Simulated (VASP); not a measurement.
# MgSnP2 (P-4m2) in VASP: G0W0 quasiparticle levels with PBE

Aim: the G0W0 quasiparticle levels of MgSnP2 with PBE.

Everything below comes from runs of VASP 6.6.1. Logs are shortened: lines on timing, memory, paths and dates and some standing lists are left out, and cuts for length are marked.

## 1. The cell of the first run

Symmetry: P-4m2, No. 115, tetragonal system. Conventional cell: a = 4.085 Å, b = 4.085 Å, c = 5.970 Å, α = 90.00°, β = 90.00°, γ = 90.00°. Mg (site symmetry -4m2) has 4 P at 2.52 Å within 3.3 Å. Within 3.3 Å of P (site symmetry 2mm) lie 2 Mg at 2.52 Å and 2 Sn at 2.53 Å. Sn (site symmetry -4m2) has 4 P at 2.53 Å within 3.3 Å.

## 2. G0W0 quasiparticle levels, PBE

Contents of POSCAR:

```
MgSnP2
1.0
    4.0847604037      0.0000000000      0.0000000000
    0.0000000000      4.0847604037      0.0000000000
    0.0000000000      0.0000000000      5.9698509109
Mg P Sn
1 2 1
Direct
    0.0000000000      0.0000000000      0.0000000000
    0.0000000000      0.5000000000      0.2485162037
    0.5000000000      0.0000000000      0.7514837963
    0.5000000000      0.5000000000      0.5000000000
```

Contents of INCAR.step1:

```
SYSTEM = MgSnP2
PREC = Accurate ; ENCUT = 500
EDIFF = 1E-8 ; ISMEAR = 0
SIGMA = 0.01 ; LREAL = .FALSE.
LASPH = .TRUE. ; NELM = 80
ALGO = Normal ; LWAVE = .TRUE.
LCHARG = .FALSE. ; GGA = PE
```

Contents of INCAR.step2:

```
SYSTEM = MgSnP2
PREC = Accurate ; ENCUT = 500
EDIFF = 1E-8 ; ISMEAR = 0
SIGMA = 0.01 ; LREAL = .FALSE.
LASPH = .TRUE. ; NELM = 1
ALGO = Exact ; LWAVE = .TRUE.
LCHARG = .FALSE. ; GGA = PE
NBANDS = 387 ; LOPTICS = .TRUE.
ISTART = 1
```

Contents of INCAR.step3:

```
SYSTEM = MgSnP2
PREC = Accurate ; ENCUT = 500
EDIFF = 1E-8 ; ISMEAR = 0
SIGMA = 0.01 ; LREAL = .FALSE.
LASPH = .TRUE. ; ALGO = EVGW0
LWAVE = .FALSE. ; LCHARG = .FALSE.
GGA = PE ; NELMGW = 1
NBANDS = 387 ; ENCUTGW = 140.0
NOMEGA = 48 ; PRECFOCK = Fast
ISTART = 1 ; NBANDSGW = 21
```

Contents of KPOINTS:

```
regular mesh
0
G
  4 4 2
  0 0 0
```

Potentials or basis: VASP PAW PBE potentials, release 64 (Mg_GW, P_GW, Sn_d_GW).

Started as:

```console
$ cat potpaw_PBE.64/Mg_GW/POTCAR potpaw_PBE.64/P_GW/POTCAR potpaw_PBE.64/Sn_d_GW/POTCAR > POTCAR
$ cp INCAR.step1 INCAR
$ mpirun -np 1 vasp_std > vasp.out
$ cp INCAR.step2 INCAR
$ mpirun -np 1 vasp_std > vasp.out
$ cp INCAR.step3 INCAR
$ mpirun -np 1 vasp_std > vasp.out
```

OUTCAR:

```text
SYSTEM = MgSnP2
   PREC = Accurate
   ENCUT = 500
   EDIFF = 1E-8
   ISMEAR = 0
   LREAL = .FALSE.
   LASPH = .TRUE.
   GGA = PE
   NELMGW = 1
   ENCUTGW = 140.0
   PRECFOCK = Fast
   ISTART = 1

 ion  position               nearest neighbor table
   1  0.000  0.000  0.000-
   2  0.000  0.500  0.249-   4 2.53   4 2.53
   3  0.500  0.000  0.751-   4 2.53   4 2.53
   4  0.500  0.500  0.500-   2 2.53   3 2.53   3 2.53   2 2.53

  LATTYP: Found a simple tetragonal cell.
 ALAT       =     4.0847604037
 C/A-ratio  =     1.4614935323

  Lattice vectors:

 A1 = (   4.0847604037,   0.0000000000,   0.0000000000)
 A2 = (   0.0000000000,   4.0847604037,   0.0000000000)
 A3 = (   0.0000000000,   0.0000000000,   5.9698509109)

Analysis of symmetry for initial positions (statically):
=====================================================================
 Subroutine PRICEL returns:
 Original cell was already a primitive cell.

 Routine SETGRP: Setting up the symmetry group for a
 simple tetragonal supercell.

 Subroutine GETGRP returns: Found  8 space group operations
 (whereof  8 operations were pure point group operations)
 out of a pool of 16 trial point group operations.

The static configuration has the point symmetry D_2d.

Analysis of symmetry for dynamics (positions and initial velocities):
=====================================================================
 Subroutine PRICEL returns:
 Original cell was already a primitive cell.

 Routine SETGRP: Setting up the symmetry group for a
 simple tetragonal supercell.

 Subroutine GETGRP returns: Found  8 space group operations
 (whereof  8 operations were pure point group operations)
 out of a pool of 16 trial point group operations.

The dynamic configuration has the point symmetry D_2d.

 Subroutine INISYM returns: Found  8 space group operations
 (whereof  8 operations are pure point group operations),
 and found     1 'primitive' translations

----------------------------------------------------------------------------------------

                                     Primitive cell

  volume of cell :      99.6086

  direct lattice vectors                    reciprocal lattice vectors
     4.084760404  0.000000000  0.000000000     0.244812401  0.000000000  0.000000000
     0.000000000  4.084760404  0.000000000     0.000000000  0.244812401  0.000000000
[... 45 lines left out ...]
            Coordinates               Weight
  0.000000  0.000000  0.000000      1.000000
  0.250000  0.000000  0.000000      4.000000
  0.500000  0.000000  0.000000      2.000000
  0.250000  0.250000  0.000000      4.000000
  0.500000  0.250000  0.000000      4.000000
  0.500000  0.500000  0.000000      1.000000
  0.000000  0.000000  0.500000      1.000000
  0.250000  0.000000  0.500000      4.000000
  0.500000  0.000000  0.500000      2.000000
  0.250000  0.250000  0.500000      4.000000
  0.500000  0.250000  0.500000      4.000000
  0.500000  0.500000  0.500000      1.000000
   k-points           NKPTS =     12   k-points in BZ     NKDIM =     32   number of bands    NBANDS=    387
   number of dos      NEDOS =    301   number of ions     NIONS =      4
   total plane-waves  NPLWV =  43200
   dimension x,y,z NGX =    30 NGY =   30 NGZ =   48
   dimension x,y,z NGXF=    60 NGYF=   60 NGZF=   96
   ions per type =               1   2   1
   NGX,Y,Z   is equivalent  to a cutoff of  12.21, 12.21, 13.37 a.u.
   NGXF,Y,Z  is equivalent  to a cutoff of  24.42, 24.42, 26.73 a.u.
 SYSTEM =  MgSnP2
   PREC   = accura    normal or accurate (medium, high low for compatibility)
   ISTART =      1    job   : 0-new  1-cont  2-samecut
   ICHARG =      0    charge: 1-file 2-atom 10-const
   ISPIN  =      1    spin polarized calculation?
   LNONCOLLINEAR =      F non collinear calculations
   LSORBIT =      F    spin-orbit coupling
   LASPH  =      T    aspherical Exc in radial PAW
   ENCUT  =  500.0 eV  36.75 Ry    6.06 a.u.   7.45  7.45 10.88*2*pi/ulx,y,z
   NELM   =     60;   NELMIN=  2; NELMDL=  0     # of ELM steps
   EDIFF  = 0.1E-07   stopping-criterion for ELM
   LREAL  =      F    real-space projection
   EDIFFG = 0.1E-06   stopping-criterion for IOM
   NSW    =      0    number of steps for IOM
   IBRION =     -1    ionic relax: 0-MD 1-quasi-New 2-CG
   NFREE  =      0    steps in history (QN), initial steepest desc. (CG)
   ISIF   =      0    stress and relaxation
   ISYM   =      3    0-nonsym 1-usesym 2-fastsym
   POTIM  = 0.5000    time-step for ionic-motion
   TEBEG  =    0.0;   TEEND  =   0.0 temperature during run
   PSTRESS=    0.0 pullay stress
   NELECT =      26.0000    total number of electrons
   NUPDOWN=      -1.0000    fix difference up-down
   EMIN   =  10.00;   EMAX   =-10.00  energy-range for DOS
   EFERMI =   0.00;   METHOD = LEGACY
   ISMEAR =     0;   SIGMA  =   0.01  broadening in eV -4-tet -1-fermi 0-gaus
   EFERMI_NEDOS =   21; number of points for ismear=-14 and -15
   IALGO  =     38    algorithm
   IMIX   =      4    mixing-type and parameters
     AMIX     =   0.40;   BMIX     =  1.00
     AMIX_MAG =   1.60;   BMIX_MAG =  1.00
  volume/ion in A,a.u.               =      24.90       168.05
  Fermi-wavevector in a.u.,A,eV,Ry     =   1.046246  1.977118 14.893349  1.094630
  Thomas-Fermi vector in A             =   2.181076
   LORBIT       =      0    0 simple, 1 ext, 2 COOP (PROOUT), +10 PAW based schemes
   GGA     = PE    functional components
   LHFCALC =     T    Hartree Fock is set to
   PRECFOCK=fast      Normal, Fast or Accurate (Low or Medium for compatibility)
   ENCUT4O =  -1.0   cutoff for four orbital integrals eV
   NKREDX  =     1    reduce k-point grid by
   NKREDY  =     1    reduce k-point grid by
   NKREDZ  =     1    reduce k-point grid by
   AEXX    =    1.0000 exact exchange contribution
   HFSCREEN=    0.0000 screening length (either q_TF or 0.3 A-1)
   HFSCREENC=   0.0000 screening length for correlation (either q_TF or 0.3 A-1)
   ENCUTFOCK=  -1.0 apply spherical cutoff to Coloumb kernel
   IVDW    =     0    specifies the selected vdW correction
   LEPSILON=     F    determine dielectric tensor
   LRPA    =     F    only Hartree local field effects (RPA)
   LRPAFORCE           =     F    calculate RPA forces
   ENCUTGW             = 140.0    cutoff for response function in eV
   ENCUTGWSOFT         = 112.0    soft cutoff for Coulomb kernel in GW response function in eV
   ENCUTLF             =  -1.0    cutoff for local field effects
   NELMGW              =     1    number of iterations in solving QP/BSE equation
   NELMHF              =     1    number of iterations in the inner HF iteration
   NKREDLFX            =     1    NKREDLFY  =   1   NKREDLFZ  =   1
 non-spin polarized calculation
 Gauss-broadening in eV      SIGMA  =   0.01
  energy-cutoff  :      500.00
  volume of cell :       99.61
 maximum number of plane-waves:      2566
 NGX is ok and might be reduce to    30
  NGX = 16; NGY = 16; NGZ = 24
   NGX = 15   NGY = 15   NGZ = 21
 maximum number of plane-waves:       386

 QP shifts <psi_nk| G(iteration)W_0 |psi_nk>: iteration 1
 for sc-GW calculations column KS-energies equals QP-energies in previous step
 and V_xc(KS)=  KS-energies - (<T + V_ion + V_H > + <T+V_H+V_ion>^1  + <V_x>^1)

 k-point   1 :       0.0000    0.0000    0.0000
  band No.  KS-energies  QP-energies   sigma(KS)   V_xc(KS)     V^pw_x(r,r')   Z            occupation Imag(sigma)

      1     -18.2709     -20.7927     -21.1421     -17.4620     -27.0500       0.6853       2.0000       0.3139
      2     -18.2545     -20.8243     -21.2265     -17.5029     -27.1084       0.6901       2.0000       0.2965
      3     -18.2545     -20.8243     -21.2265     -17.5029     -27.1084       0.6901       2.0000       0.2965
      4     -18.2278     -20.7434     -21.1770     -17.4884     -27.0296       0.6820       2.0000       0.2398
      5     -18.1791     -20.7395     -21.2238     -17.5131     -27.0735       0.6900       2.0000       0.2361
      6      -8.4074      -8.8753     -12.0271     -11.2813     -18.2083       0.6272       2.0000       1.0592
[... 288 lines left out ...]
     20       9.3924       9.6742      -9.0976      -9.4821      -4.3039       0.7327       0.0000      -0.2266
     21       9.4984       9.5585      -8.7702      -8.8505      -4.2273       0.7488       0.0000      -0.1961
```

Wall time 53 min (1 thread of Intel Xeon 8259CL, shared host); peak memory 2 GiB.

What came out:

- Quasiparticle gap: 1.28 eV
- Least direct quasiparticle gap: 1.28 eV
- Band gap of the starting levels on the mesh: 0.62 eV
- Least direct gap of the starting levels on the mesh: 0.62 eV

Caveat: the k points lie up to 0.53 Å⁻¹ apart; screening cutoff and mesh are small and nothing is extrapolated, so the quasiparticle values aren't converged; spin-orbit coupling is left out, which moves the levels of the heavy elements.

Follow-up:

The output of the VASP run above holds a warning:

```
Automatic setting of frequency mesh for GW failed. Frequency mesh
properly not suitable for determining QP energies. Consider
increasing number of kpoints.
```

The frequency grid, with NOMEGA = 48 and OMEGAMAX left to VASP, is too coarse for a Kohn–Sham gap of 0.62 eV. The warning speaks of k-points, but it appears when OMEGAMAX/NOMEGA is more than about half the Kohn–Sham gap, and a denser frequency grid ends it on the same k mesh.

So the calculation was run again with these lines in the INCAR, and nothing else changed:

```
NOMEGA = 112
OMEGAMAX = 30
```

The warning no longer appears. A third run, with NOMEGA = 208, tests whether that is enough.

|  | first run | second run | third run |
| --- | --- | --- | --- |
| quasiparticle gap (eV) | 1.28 | 1.27 | 1.23 |

Here the coarse grid did little harm: the three gaps lie within 0.05 eV. That could only be known by checking. The k mesh, the bands and the response cutoff are unchanged, so this says nothing about their convergence.

All runs used VASP 6.6.1, the later ones in a build with local bug fixes that don't change this comparison. The second took 26 min on one core of an Intel Xeon 6975P-C, on a shared host.
